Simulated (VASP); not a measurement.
# Al2Cu (Khatyrkite): Cu into a neighbouring Cu vacancy, part 4 of 4

Wanted: the minimum-energy path in Al2Cu (Khatyrkite) for this move: Cu into a neighbouring Cu vacancy. The start is a cell from a database of measured crystal structures.

VASP 6.6.1; PBEsol; plane waves and PAW (Cu, Al).

So far. Step 3 (Relax the start): The run ended after 8 ionic steps, 0.166 eV below its first step, once the forces on the free atoms met EDIFFG = -0.05. Step 4 (Relax the end): The run ended after 8 ionic steps, 0.176 eV below its first step, once the forces on the free atoms met EDIFFG = -0.05.

### 5. Nudged elastic band

Images on a straight line between the ends relax across the path, while springs keep them spaced along it.

File INCAR:

```
SYSTEM = Al16Cu7
PREC = Normal
ENCUT = 300
EDIFF = 1E-05
NELM = 120
ISMEAR = 1
SIGMA = 0.15
LREAL = Auto
ALGO = Fast
GGA = PS
NBANDS = 85
LASPH = .TRUE.
LWAVE = .FALSE.
LCHARG = .FALSE.
IMAGES = 3
SPRING = -5
IBRION = 1
POTIM = 0.3
NSW = 60
EDIFFG = -0.05
ISYM = 0
ISIF = 0
```

File POSCAR:

```
Al16Cu7
1.0
    5.9683186920      0.0000000000      0.0000000000
    0.0000000000      5.9683186920      0.0000000000
    0.0000000000      0.0000000000      9.7463058428
Cu Al
7 16
Direct
    0.0006700802      0.0000893256      0.6248768734
    0.4983500059      0.4995098340      0.3747262050
    0.4997012421      0.4995666866      0.8750222694
    0.9990826946      0.0008098996      0.3714446918
    0.0001247111      0.9995358533      0.8783168445
    0.4995761457      0.4989544342      0.6247571372
    0.5003153293      0.4992758528      0.1248263148
    0.1581881314      0.3324966048      0.0030250381
    0.1581931374      0.3402766054      0.4971165155
    0.6664744224      0.8419318631      0.2465120902
    0.6619756663      0.8394368526      0.7529781142
    0.8418071558      0.3331885850      0.2468360957
    0.8403926022      0.3383847064      0.7530459958
    0.3391661246      0.8408489356      0.4967508933
    0.3322410978      0.8407002317      0.0029139157
    0.3316264356      0.1573591705      0.2466975323
    0.3404304066      0.1577224924      0.7532956080
    0.8388409300      0.6613827001      0.4966482338
    0.8418299356      0.6672991293      0.0033299946
    0.6666562681      0.1570270687      0.0035025041
    0.6607021474      0.1587963909      0.4967439418
    0.1579620426      0.6685196477      0.2459812698
    0.1592158894      0.6597129009      0.7524883080
```

File KPOINTS:

```
Automatic mesh
0
Monkhorst-Pack
3 3 2
0 0 0
```

File 00/POSCAR:

```
Al16Cu7
1.0
    5.9683186920      0.0000000000      0.0000000000
    0.0000000000      5.9683186920      0.0000000000
    0.0000000000      0.0000000000      9.7463058428
Cu Al
7 16
Direct
    0.0006700802      0.0000893256      0.6248768734
    0.4983500059      0.4995098340      0.3747262050
    0.4997012421      0.4995666866      0.8750222694
    0.9990826946      0.0008098996      0.3714446918
    0.0001247111      0.9995358533      0.8783168445
    0.4995761457      0.4989544342      0.6247571372
    0.5003153293      0.4992758528      0.1248263148
    0.1581881314      0.3324966048      0.0030250381
    0.1581931374      0.3402766054      0.4971165155
    0.6664744224      0.8419318631      0.2465120902
    0.6619756663      0.8394368526      0.7529781142
    0.8418071558      0.3331885850      0.2468360957
    0.8403926022      0.3383847064      0.7530459958
    0.3391661246      0.8408489356      0.4967508933
    0.3322410978      0.8407002317      0.0029139157
    0.3316264356      0.1573591705      0.2466975323
    0.3404304066      0.1577224924      0.7532956080
    0.8388409300      0.6613827001      0.4966482338
    0.8418299356      0.6672991293      0.0033299946
    0.6666562681      0.1570270687      0.0035025041
    0.6607021474      0.1587963909      0.4967439418
    0.1579620426      0.6685196477      0.2459812698
    0.1592158894      0.6597129009      0.7524883080
```

File 01/POSCAR:

```
Al16Cu7
1.0
    5.9683186920      0.0000000000      0.0000000000
    0.0000000000      5.9683186920      0.0000000000
    0.0000000000      0.0000000000      9.7463058428
Cu Al
7 16
Direct
    0.0007893048     -0.0001287822      0.6238681435
    0.4988057898      0.4998418994      0.3745619006
    0.4998625706      0.4996532207      0.8747745229
    0.9993144068      0.0009097998      0.3104535345
    0.0004032464      0.9996053201      0.8772073129
    0.4999506817      0.4992078708      0.6245490389
    0.5002422632      0.4995145504      0.1246770318
    0.1585419884      0.3343974597      0.0028037396
    0.1584498601      0.3381167201      0.4968574152
    0.6666774209      0.8422561350      0.2479727170
    0.6622230333      0.8395888961      0.7511431650
    0.8418294421      0.3330963125      0.2483507980
    0.8406044078      0.3383841499      0.7512777492
    0.3378658422      0.8412561854      0.4965268961
    0.3338756372      0.8406529988      0.0027359804
    0.3319889207      0.1576260545      0.2480741297
    0.3404416524      0.1580489446      0.7514811278
    0.8398505376      0.6630495112      0.4962815380
    0.8416486923      0.6657191044      0.0031205913
    0.6653400059      0.1575501382      0.0031683730
    0.6624457062      0.1587122630      0.4965975920
    0.1578462268      0.6686070188      0.2476468009
    0.1594199169      0.6598474564      0.7508108381
```

File 02/POSCAR:

```
Al16Cu7
1.0
    5.9683186920      0.0000000000      0.0000000000
    0.0000000000      5.9683186920      0.0000000000
    0.0000000000      0.0000000000      9.7463058428
Cu Al
7 16
Direct
    0.0009085293     -0.0003468900      0.6228594136
    0.4992615737      0.5001739648      0.3743975963
    0.5000238992      0.4997397548      0.8745267764
    0.9995461191      0.0010097000      0.2494623772
    0.0006817816      0.9996747870      0.8760977813
    0.5003252177      0.4994613074      0.6243409406
    0.5001691971      0.4997532479      0.1245277488
    0.1588958454      0.3362983146      0.0025824411
    0.1587065828      0.3359568348      0.4965983149
    0.6668804194      0.8425804070      0.2494333437
    0.6624704004      0.8397409396      0.7493082157
    0.8418517284      0.3330040400      0.2498655002
    0.8408162133      0.3383835934      0.7495095026
    0.3365655599      0.8416634352      0.4963028989
    0.3355101766      0.8406057659      0.0025580450
    0.3323514059      0.1578929386      0.2494507271
    0.3404528981      0.1583753968      0.7496666477
    0.8408601452      0.6647163222      0.4959148422
    0.8414674490      0.6641390796      0.0029111880
    0.6640237437      0.1580732076      0.0028342420
    0.6641892650      0.1586281351      0.4964512422
    0.1577304111      0.6686943898      0.2493123320
    0.1596239444      0.6599820118      0.7491333682
```

File 03/POSCAR:

```
Al16Cu7
1.0
    5.9683186920      0.0000000000      0.0000000000
    0.0000000000      5.9683186920      0.0000000000
    0.0000000000      0.0000000000      9.7463058428
Cu Al
7 16
Direct
    0.0010277538     -0.0005649979      0.6218506838
    0.4997173576      0.5005060303      0.3742332920
    0.5001852277      0.4998262889      0.8742790300
    0.9997778314      0.0011096003      0.1884712198
    0.0009603168      0.9997442538      0.8749882497
    0.5006997538      0.4997147441      0.6241328423
    0.5000961310      0.4999919454      0.1243784658
    0.1592497025      0.3381991695      0.0023611425
    0.1589633056      0.3337969496      0.4963392146
    0.6670834178      0.8429046790      0.2508939704
    0.6627177674      0.8398929831      0.7474732665
    0.8418740146      0.3329117674      0.2513802025
    0.8410280188      0.3383830368      0.7477412560
    0.3352652775      0.8420706851      0.4960789017
    0.3371447159      0.8405585330      0.0023801097
    0.3327138911      0.1581598226      0.2508273245
    0.3404641438      0.1587018490      0.7478521675
    0.8418697528      0.6663831333      0.4955481463
    0.8412862058      0.6625590548      0.0027017848
    0.6627074815      0.1585962770      0.0025001110
    0.6659328238      0.1585440072      0.4963048923
    0.1576145954      0.6687817608      0.2509778630
    0.1598279718      0.6601165673      0.7474558984
```

File 04/POSCAR:

```
Al16Cu7
1.0
    5.9683186920      0.0000000000      0.0000000000
    0.0000000000      5.9683186920      0.0000000000
    0.0000000000      0.0000000000      9.7463058428
Cu Al
7 16
Direct
    0.0011469784     -0.0007831057      0.6208419539
    0.5001731415      0.5008380957      0.3740689876
    0.5003465562      0.4999128230      0.8740312835
    1.0000095436      0.0012095005      0.1274800625
    0.0012388521      0.9998137206      0.8738787181
    0.5010742898      0.4999681807      0.6239247440
    0.5000230649      0.5002306430      0.1242291828
    0.1596035595      0.3401000244      0.0021398440
    0.1592200283      0.3316370643      0.4960801143
    0.6672864163      0.8432289509      0.2523545972
    0.6629651344      0.8400450266      0.7456383173
    0.8418963009      0.3328194949      0.2528949048
    0.8412398244      0.3383824803      0.7459730094
    0.3339649951      0.8424779349      0.4958549045
    0.3387792553      0.8405113001      0.0022021744
    0.3330763762      0.1584267066      0.2522039219
    0.3404753896      0.1590283012      0.7460376874
    0.8428793604      0.6680499444      0.4951814505
    0.8411049625      0.6609790299      0.0024923815
    0.6613912193      0.1591193465      0.0021659799
    0.6676763826      0.1584598793      0.4961585425
    0.1574987796      0.6688691319      0.2526433941
    0.1600319993      0.6602511228      0.7457784285
```

Potentials, in the order of the species: Cu and Al (PBE family, release 64).

Launch:

```bash
mpirun -np 3 vasp_std
```

What it wrote:

```text
[banner, memory and clock lines left out]
running    3 mpi-ranks, on    1 nodes
 each image running on    1 cores
[...]
01/POSCAR found :  2 types and      23 ions
 [... a notice as in an earlier step ...]

 LDA part: xc-table for (Slater+PW92), standard interpolation
[...]
00/POSCAR found :  2 types and      23 ions
[...]
04/POSCAR found :  2 types and      23 ions
 POSCAR, INCAR and KPOINTS ok, starting setup
[...]
entering main loop
       N       E                     dE             d eps       ncg     rms          rms(c)
DAV:   1     0.696691252598E+03    0.69669E+03   -0.32206E+04  1530   0.102E+03
DAV:   2    -0.455618974752E+02   -0.74225E+03   -0.70772E+03  1535   0.285E+02
DAV:   3    -0.112729714705E+03   -0.67168E+02   -0.59981E+02  1880   0.111E+02
DAV:   4    -0.116143255547E+03   -0.34135E+01   -0.33519E+01  2412   0.279E+01
[...]
RMM:  17    -0.978623736388E+02    0.64897E-05   -0.35627E-04  1595   0.953E-02    0.457E-02
RMM:  18    -0.978623815678E+02   -0.79290E-05   -0.13809E-04  1548   0.493E-02    0.435E-02
RMM:  19    -0.978623889529E+02   -0.73851E-05   -0.17267E-05  1012   0.234E-02
   1 F= -.97862389E+02 E0= -.97857534E+02  d E =-.978624E+02
[... from here on, the cycles between the ionic steps are left out ...]
   2 F= -.97992400E+02 E0= -.97987926E+02  d E =-.130011E+00
   6 F= -.98232239E+02 E0= -.98230120E+02  d E =-.105255E-01
  11 F= -.98273843E+02 E0= -.98273197E+02  d E =-.104513E-01
  16 F= -.98299867E+02 E0= -.98299530E+02  d E =-.367500E-02
  21 F= -.98313124E+02 E0= -.98312852E+02  d E =-.229804E-02
  26 F= -.98317917E+02 E0= -.98317669E+02  d E =-.118295E-02
  31 F= -.98324421E+02 E0= -.98324216E+02  d E =-.206313E-03
  36 F= -.98332251E+02 E0= -.98332083E+02  d E =-.268762E-02
  41 F= -.98346319E+02 E0= -.98346220E+02  d E =-.789181E-02
  46 F= -.98354483E+02 E0= -.98354429E+02  d E =-.519414E-02
  51 F= -.98389081E+02 E0= -.98389281E+02  d E =-.851915E-02
  56 F= -.98417216E+02 E0= -.98417649E+02  d E =-.380189E-02
  59 F= -.98421996E+02 E0= -.98422440E+02  d E =-.847714E-02
  60 F= -.98433301E+02 E0= -.98433812E+02  d E =-.113051E-01
 BRION: g(F)=  0.389E-02 g(S)=  0.000E+00 retain N=  5 mean eig= 4.06
 eig:   7.050  7.050  0.931  1.434  3.848
```

Wall time 17 min (3 MPI ranks of Intel Xeon 6975P-C (Granite Rapids), shared host); peak memory 0.6 GiB.

From OUTCAR (step 5):

```text
  tangential force (eV/A)        -1.134857
  left and right image   0.998248  0.998574 A

  tangential force (eV/A)        -1.129826
  left and right image   1.024559  1.024911 A

 k-point     1 :       0.0000    0.0000    0.2500
  band No.  band energies     occupation
    ...
     60       6.5053      2.00000
     61       6.5380      2.00000
     62       6.8509      2.00000
     63       7.1829      2.00000
     64       7.6671      2.01066
     65       8.0785     -0.02344
     66       8.1164     -0.01035
     67       8.1630     -0.00304
     68       8.6336     -0.00000
     69       9.1443     -0.00000
    ...

 POSITION                                       TOTAL-FORCE (eV/Angst)
 -----------------------------------------------------------------------------------
      0.00459      5.96763      5.88397         0.003543      0.003202     -0.051857
      2.99391      2.98647      3.52766        -0.007405      0.000839     -0.143960
      2.99318      2.98628      8.33889        -0.000089      0.005497     -0.049865
      5.97132      0.00291      3.06813         0.006180      0.001183      1.042873
      0.00655      5.96942      8.39314         0.001174      0.002418     -0.067702
      2.99522      2.98783      5.92962        -0.002118      0.000436     -0.096077
      2.98888      2.98676      1.00550         0.003293     -0.000723     -0.004889
      0.93658      1.97891     -0.12879         0.019148      0.024112     -0.071262
      0.94394      1.97279      4.62369         0.020788      0.065733     -0.000962
      3.87281      4.98463      2.23519         0.178975      0.071696     -0.065494
      3.95267      5.02426      7.14649        -0.002461     -0.003160     -0.010778
      4.99218      2.10433      2.23356         0.065755     -0.177729     -0.068642
      5.02550      2.02032      7.14626        -0.000170      0.003870     -0.011687
      1.98493      5.03656      4.62972         0.056235     -0.017536     -0.012728
[...]
-----------------------------------------------------------------------------------
    total drift:                                0.020155      0.013502      0.035662

  FREE ENERGIE OF THE ION-ELECTRON SYSTEM (eV)
  ---------------------------------------------------
  free  energy   TOTEN  =       -98.4333012792 eV

  energy  without entropy=      -98.4348345001  energy(sigma->0) =      -98.43381235

  tangential force (eV/A)        -1.121930
  left and right image   1.060177  1.060581 A

[... 5 parts as in an earlier step ...]

[... 10 further parts left out ...]
[key lines of the parts left out:]
E-fermi :   7.7972
```

The band used up its steps before its forces met the threshold, so no barrier is taken from it.

### 6. Results

| Item | Value |
| --- | --- |
| result | none |

The session ends without its result: «nudged elastic band» used up its steps.

### Converging the band

The elastic band in step 5 stopped after 60 ionic steps without meeting its force threshold of 0.05 eV/Å, because NSW = 60 allowed no more. The sign is a missing line: its log doesn't end with «reached required accuracy». So its path isn't yet the one of least energy.

The first run and the new tries:

| run | outcome | wall time |
| --- | --- | --- |
| first run | not converged after 60 ionic steps | 17 min |
| more ionic steps | converged after 293 ionic steps | 49 min |

The first run was on 3 MPI ranks of Intel Xeon 6975P-C (Granite Rapids), shared host. The rerun used another build of VASP 6.6.1, on 6 MPI ranks of AMD EPYC (Zen 3) in a virtual machine, shared host. The input that worked differs from the first in these lines:

```diff
-NSW = 60
+NSW = 300
+KPAR = 2
```

KPAR shares the k points among the ranks. Started by `mpirun -np 6 vasp_std`, it ends with:

```text
RMM:   3    -0.986728848971E+02   -0.48949E-04   -0.66007E-04  1727   0.130E-01    0.283E-02
RMM:   4    -0.986728724949E+02    0.12402E-04   -0.80002E-05  1306   0.436E-02    0.139E-02
RMM:   5    -0.986728691737E+02    0.33213E-05   -0.18770E-05   997   0.211E-02
 293 F= -.98672869E+02 E0= -.98675759E+02  d E =-.214239E-02
 BRION: g(F)=  0.187E-02 g(S)=  0.000E+00 retain N=  4 mean eig= 5.66
 eig:   7.878  7.878  4.546  2.340
 reached required accuracy - stopping structural energy minimisation
```

The images between the ends now lie at +0.076, +1.050 and +0.173 eV from the start, where the unfinished band had +0.318, +1.050 and +0.317 eV.

[Lines on the potential files, build, host, timing and source positions are cut from VASP's logs without a mark.]

[Logs are printed without paths, hosts, clocks, repeated set-up lines and the standing remarks that a program may print on its own settings, such as how far it seeks lower states.]

[Hosts, paths, dates, database ids (printed as entryN), source tags and the programs' standing remarks are cut or masked in the printed files.]

[Runs that stopped without an error message from VASP are left out.]
